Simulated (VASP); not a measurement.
# GaAs (I-4m2) in VASP: dielectric tensor with r2SCAN

Aim: the dielectric tensor of GaAs with r2SCAN.

All numbers are computed with VASP 6.6.1; they aren't measurements. Logs are shortened: lines on timing, memory, paths and dates and some standing lists are left out, and cuts for length are marked.

## Step 1: The cell of the first run

The structure is tetragonal, space group I-4m2 (No. 119). The conventional cell has a = 3.886 Å, b = 3.886 Å, c = 5.809 Å, α = 90.00°, β = 90.00°, γ = 90.00°. Within 3.2 Å of Ga (site symmetry -4m2) lie 4 As at 2.43 Å. As (site symmetry -4m2) has 4 Ga at 2.43 Å within 3.2 Å.

## Step 2: Dielectric tensor, r2SCAN (epitaxial xy strain -3.0%)

Contents of INCAR:

```
ALGO = Normal
EDIFF = 1E-8
ENCUT = 520
ISIF = 2
ISMEAR = 0
LASPH = True
LCALCEPS = True
LCHARG = False
LMIXTAU = True
LREAL = False
LWAVE = False
METAGGA = R2SCAN
NELM = 80
PREC = Accurate
SIGMA = 0.01
```

Contents of KPOINTS:

```
k-points
0
Gamma
  6 6 6
```

Contents of POSCAR:

```
GaAs
1.0
    0.0000000000      2.7480925426      2.9045266156
    2.7480925426      0.0000000000      2.9045266156
    2.7480925426      2.7480925426      0.0000000000
Ga As
1 1
Direct
    0.0000000000      0.0000000000      0.0000000000
    0.2500000000      0.2500000000      0.2500000000
```

Potentials or basis: VASP PAW PBE potentials, release 64 (Ga_d, As).

Started as:

```sh
cat potpaw_PBE.64/Ga_d/POTCAR potpaw_PBE.64/As/POTCAR > POTCAR
mpirun -np 1 vasp_std > vasp.out
```

OUTCAR:

```text
EDIFF = 1E-8
   ENCUT = 520
   ISIF = 2
   ISMEAR = 0
   LASPH = True
   LREAL = False
   METAGGA = R2SCAN
   NELM = 80
   PREC = Accurate

 ion  position               nearest neighbor table
   1  0.000  0.000  0.000-   2 2.43   2 2.43   2 2.43   2 2.43
   2  0.250  0.250  0.250-   1 2.43   1 2.43   1 2.43   1 2.43

  LATTYP: Found a body centered tetragonal cell.
 ALAT       =     3.8863897444
 C/A-ratio  =     1.4947171059

  Lattice vectors:

 A1 = (  -2.7480925426,   0.0000000000,   2.9045266156)
 A2 = (   2.7480925426,   0.0000000000,   2.9045266156)
 A3 = (   0.0000000000,   2.7480925426,  -2.9045266156)

Analysis of symmetry for initial positions (statically):
=====================================================================
 Subroutine PRICEL returns:
 Original cell was already a primitive cell.

 Routine SETGRP: Setting up the symmetry group for a
 body centered tetragonal supercell.

 Subroutine GETGRP returns: Found  8 space group operations
 (whereof  8 operations were pure point group operations)
 out of a pool of 16 trial point group operations.

The static configuration has the point symmetry D_2d.

Analysis of symmetry for dynamics (positions and initial velocities):
=====================================================================
 Subroutine PRICEL returns:
 Original cell was already a primitive cell.

 Routine SETGRP: Setting up the symmetry group for a
 body centered tetragonal supercell.

 Subroutine GETGRP returns: Found  8 space group operations
 (whereof  8 operations were pure point group operations)
 out of a pool of 16 trial point group operations.

The dynamic configuration has the point symmetry D_2d.

 Subroutine INISYM returns: Found  8 space group operations
 (whereof  8 operations are pure point group operations),
 and found     1 'primitive' translations

----------------------------------------------------------------------------------------

                                     Primitive cell

  volume of cell :      43.8700

  direct lattice vectors                    reciprocal lattice vectors
     0.000000000  2.748092543  2.904526616    -0.181944382  0.181944382  0.172145091
     2.748092543  0.000000000  2.904526616     0.181944382 -0.181944382  0.172145091
     2.748092543  2.748092543  0.000000000     0.181944382  0.181944382 -0.172145091

  length of vectors
     3.998535667  3.998535667  3.886389744     0.309582701  0.309582701  0.309582701

  position of ions in fractional coordinates (direct lattice)
     0.000000000  0.000000000  0.000000000
     0.250000000  0.250000000  0.250000000

  ion indices of the primitive-cell ions
   primitive index   ion index
                 1           1
                 2           2

----------------------------------------------------------------------------------------

 KPOINTS: k-points

Automatic generation of k-mesh.
 Grid dimensions read from file:
 generate k-points for:    6    6    6

 Generating k-lattice:

  Cartesian coordinates                     Fractional coordinates (reciprocal lattice)
    -0.030324064  0.030324064  0.028690849     0.166666667  0.000000000  0.000000000
     0.030324064 -0.030324064  0.028690849     0.000000000  0.166666667  0.000000000
     0.030324064  0.030324064 -0.028690849     0.000000000  0.000000000  0.166666667

  Length of vectors
     0.051597117  0.051597117  0.051597117

  Shift w.r.t. Gamma in fractional coordinates (k-lattice)
     0.000000000  0.000000000  0.000000000

 Subroutine IBZKPT returns following result:
 ===========================================

 Found     30 irreducible k-points:

 Following reciprocal coordinates:
            Coordinates               Weight
  0.000000  0.000000  0.000000      1.000000
[... 33 lines left out ...]
   PREC   = accura    normal or accurate (medium, high low for compatibility)
   ISTART =      0    job   : 0-new  1-cont  2-samecut
   ICHARG =      2    charge: 1-file 2-atom 10-const
   ISPIN  =      1    spin polarized calculation?
   LNONCOLLINEAR =      F non collinear calculations
   LSORBIT =      F    spin-orbit coupling
   LASPH  =      T    aspherical Exc in radial PAW
   ENCUT  =  520.0 eV  38.22 Ry    6.18 a.u.   7.43  7.43  7.23*2*pi/ulx,y,z
   NELM   =     80;   NELMIN=  2; NELMDL= -5     # of ELM steps
   EDIFF  = 0.1E-07   stopping-criterion for ELM
   LREAL  =      F    real-space projection
   EDIFFG = 0.1E-06   stopping-criterion for IOM
   NSW    =      0    number of steps for IOM
   IBRION =     -1    ionic relax: 0-MD 1-quasi-New 2-CG
   NFREE  =      0    steps in history (QN), initial steepest desc. (CG)
   ISIF   =      2    stress and relaxation
   ISYM   =      2    0-nonsym 1-usesym 2-fastsym
   POTIM  = 0.5000    time-step for ionic-motion
   TEBEG  =    0.0;   TEEND  =   0.0 temperature during run
   PSTRESS=    0.0 pullay stress
   NELECT =      18.0000    total number of electrons
   NUPDOWN=      -1.0000    fix difference up-down
   EMIN   =  10.00;   EMAX   =-10.00  energy-range for DOS
   EFERMI =   0.00;   METHOD = LEGACY
   ISMEAR =     0;   SIGMA  =   0.01  broadening in eV -4-tet -1-fermi 0-gaus
   EFERMI_NEDOS =   21; number of points for ismear=-14 and -15
   IALGO  =     38    algorithm
   IMIX   =      4    mixing-type and parameters
     AMIX     =   0.40;   BMIX     =  1.00
     AMIX_MAG =   1.60;   BMIX_MAG =  1.00
  volume/ion in A,a.u.               =      21.94       148.02
  Fermi-wavevector in a.u.,A,eV,Ry     =   1.216493  2.298839 20.134655  1.479855
  Thomas-Fermi vector in A             =   2.351845
   LORBIT       =      0    0 simple, 1 ext, 2 COOP (PROOUT), +10 PAW based schemes
   METAGGA = R2SCAN    functional components
   LHFCALC =     F    Hartree Fock is set to
   AEXX    =    0.0000 exact exchange contribution
   IVDW    =     0    specifies the selected vdW correction
   LEPSILON=     F    determine dielectric tensor
   LRPA    =     F    only Hartree local field effects (RPA)
   LRPA       =     F
 non-spin polarized calculation
 Gauss-broadening in eV      SIGMA  =   0.01
  energy-cutoff  :      520.00
  volume of cell :       43.87
 maximum number of plane-waves:      1203
 NGX is ok and might be reduce to    30
   NGX = 15   NGY = 15   NGZ = 15

 number of electron      18.0000011 magnetization

 Free energy of the ion-electron system (eV)
  ---------------------------------------------------
  ext. energy  EPLUGINS =         0.00000000
  ---------------------------------------------------
  free energy    TOTEN  =       -27.00094789 eV

  energy without entropy =      -27.00094789  energy(sigma->0) =      -27.00094789

 E-fermi :   4.1422     XC(G=0): -10.3972

 val. band max:        4.0916684563   @ k =   0.0000   0.0000   0.0000
 cond. band min:   10000.0000000000   @ k =   0.0000   0.0000   0.0000
 fundamental gap:   9995.9083315437
 Fermi energy:         4.1422305986

 k-point     1 :       0.0000    0.0000    0.0000
  band No.  band energies     occupation
      1     -11.3413      2.00000
      2     -11.3276      2.00000
      3     -11.3261      2.00000
      4     -11.2388      2.00000
      5     -11.2318      2.00000
      6      -9.4568      2.00000
      7       3.7199      2.00000
      8       4.0915      2.00000
      9       4.0917      2.00000
     10   10000.0000      0.00000
     11   10000.0000      0.00000
     12   10000.0000      0.00000
     13   10000.0000      0.00000
[... 354 lines left out ...]
  band No.  band energies     occupation
      1     -11.4540      2.00000
      2     -11.2872      2.00000
      3     -11.2820      2.00000
      4     -11.2613      2.00000
      5     -11.2191      2.00000
      6      -6.9223      2.00000
      7      -2.6230      2.00000
      8       0.4357      2.00000
      9       1.2884      2.00000
     10   10000.0000      0.00000
     11   10000.0000      0.00000
     12   10000.0000      0.00000
     13   10000.0000      0.00000

 [... further k-points ...]

------------------------ aborting loop because EDIFF is reached ----------------------------------------

            Ionic dipole moment: p[ion]=(     6.87023     6.87023     7.26132 ) |e| Angst

 Total electronic dipole moment: p[elc]=(     0.01798     0.01798     0.04311 ) |e| Angst

 MACROSCOPIC STATIC DIELECTRIC TENSOR (including local field effects)
 ------------------------------------------------------
          10.507330     0.000000     0.000000
           0.000000    10.507330     0.000000
           0.000000     0.000000    10.974592
 ------------------------------------------------------

 PIEZOELECTRIC TENSOR (including local field effects) (e Angst)
          XX          YY          ZZ          XY          YZ          ZX
  --------------------------------------------------------------------------------
  x     0.00000     0.00000     0.00000    -0.00000    -2.26113     0.00000
  y    -0.00000     0.00000    -0.00000     0.00000     0.00000    -2.26117
  z     0.00000     0.00000     0.00000    -2.00673     0.00000     0.00000

 PIEZOELECTRIC TENSOR (including local field effects) (C/m^2)
          XX          YY          ZZ          XY          YZ          ZX
  --------------------------------------------------------------------------------
  x     0.00000     0.00000     0.00000    -0.00000    -0.82579     0.00000
  y    -0.00000     0.00000    -0.00000     0.00000     0.00000    -0.82580
  z     0.00000     0.00000     0.00000    -0.73288     0.00000     0.00000

 BORN EFFECTIVE CHARGES (including local field effects) (in |e|, cummulative output)
 ---------------------------------------------------------------------------------
 ion    1
    1     1.99813    -0.00000     0.00000
    2     0.00000     1.99813     0.00000
    3     0.00000     0.00000     2.27416
 ion    2
    1    -1.99813     0.00000     0.00000
    2     0.00000    -1.99813     0.00000
    3     0.00000     0.00000    -2.27416

  FORCE on cell =-STRESS in cart. coord.  units (eV):
  Direction    XX          YY          ZZ          XY          YZ          ZX
  --------------------------------------------------------------------------------------
  -------------------------------------------------------------------------------------
  Total        1.1901139      1.1901139      0.0387130      0.0000000      0.0000000      0.0000000
  in kB       43.4641351     43.4641351      1.4138373      0.0000000      0.0000000      0.0000000
  external PRESSURE =      29.4473692 kB  Pullay stress =       0.0000000 kB

 VOLUME and BASIS-vectors are now :
 -----------------------------------------------------------------------------
  energy-cutoff  :      520.00
  volume of cell :       43.87
      direct lattice vectors                 reciprocal lattice vectors
     0.000000000  2.748092543  2.904526616    -0.181944382  0.181944382  0.172145091
     2.748092543  0.000000000  2.904526616     0.181944382 -0.181944382  0.172145091
     2.748092543  2.748092543  0.000000000     0.181944382  0.181944382 -0.172145091

 POSITION                                       TOTAL-FORCE (eV/Angst)
 -----------------------------------------------------------------------------------
      0.00000      0.00000      0.00000         0.000000      0.000000     -0.000000
      1.37405      1.37405      1.45226        -0.000000     -0.000000      0.000000
 -----------------------------------------------------------------------------------
    total drift:                                0.000013      0.000013     -0.000020

  FREE ENERGIE OF THE ION-ELECTRON SYSTEM (eV)
  ---------------------------------------------------
  free  energy   TOTEN  =       -27.0009478910 eV

  energy  without entropy=      -27.0009478910  energy(sigma->0) =      -27.00094789
```

It took 39 min on 1 thread of Intel Xeon 6975P-C (Granite Rapids), shared host; peak memory 0.39 GiB.

What came out:

| Item | Value |
| --- | --- |
| Band gap on the k mesh | 1.08 eV |
| Electronic dielectric tensor (diagonal) | 10.51, 10.51, 10.97 |
| Born charges (mean of the diagonal) | Ga +2.09; As -2.09 e |

Levels at points of the mesh, in eV from the valence-band top:
```tsv
k point	band 6	band 7	band 8	band 9	band 10	band 11	band 12	band 13
(0.00, 0.00, 0.00)	-13.55	-0.37	0.00	0.00	1.08	3.88	3.88	4.05
(0.50, 0.00, 0.00)	-11.60	-7.11	-1.60	-1.10	1.26	4.75	5.08	8.24
(0.50, 0.50, 0.00)	-10.94	-7.50	-2.73	-2.73	1.85	2.19	10.96	10.96
(0.50, 0.00, 0.50)	-10.71	-7.14	-3.14	-3.11	1.46	1.63	10.64	10.93
```

Electronic dielectric tensor:
```
10.51  0.00  0.00
 0.00 10.51  0.00
 0.00  0.00 10.97
```

Born effective charge tensors (e):
atom 1, Ga
```
2.00 0.00 0.00
0.00 2.00 0.00
0.00 0.00 2.27
```
atom 2, As
```
-2.00  0.00  0.00
 0.00 -2.00  0.00
 0.00  0.00 -2.27
```

Dipole moments of the cell (e·Å, modulo the quantum; the electronic one includes what the last applied field induces): ionic 6.870, 6.870, 7.261; electronic 0.018, 0.018, 0.043

Caveat: the cell differs from its parent crystal (epitaxial xy strain -3.0%); the PAW data sets were made with another functional, which shifts forces and pressure a little.

Where the log of VASP gives a gap of about 10000 eV, its empty bands hold a placeholder energy. The results here don't use that gap.

Refining the calculation:

There is a warning in the output of the VASP run above:

```
One or more components of EFIELD_PEAD are too large for comfort. In
all probability, you are too near to the onset of Zener tunneling.
Possible SOLUTIONS:
) Choose a smaller electric field.
) Use a less dense grid of k-points.
```

The finite field is too strong for this gap and k mesh. Near the onset of Zener tunnelling the polarised state is no longer stable, and the response needn't be linear. A weaker field also needs a tight EDIFF, as the signal shrinks with it.

So the calculation was run again with this line in the INCAR, and nothing else changed:

```
EFIELD_PEAD = 0.002 0.002 0.002
```

The warning no longer appears.

|  | first run | second run |
| --- | --- | --- |
| electronic dielectric constant, mean of the diagonal | 10.66 | 10.53 |
| largest Born charge in size, mean of the diagonal (e) | 2.09 | 2.09 |

With the change the dielectric constant falls by 0.13 (1.2 %). The weaker field's signal is nearer the noise of the electronic convergence, so the difference is a guide to the uncertainty rather than a correction.

Both runs used VASP 6.6.1, the later one in a build with local bug fixes that don't change this comparison. The second took 16 min on one core of an Intel Xeon 6975P-C, on a shared host.
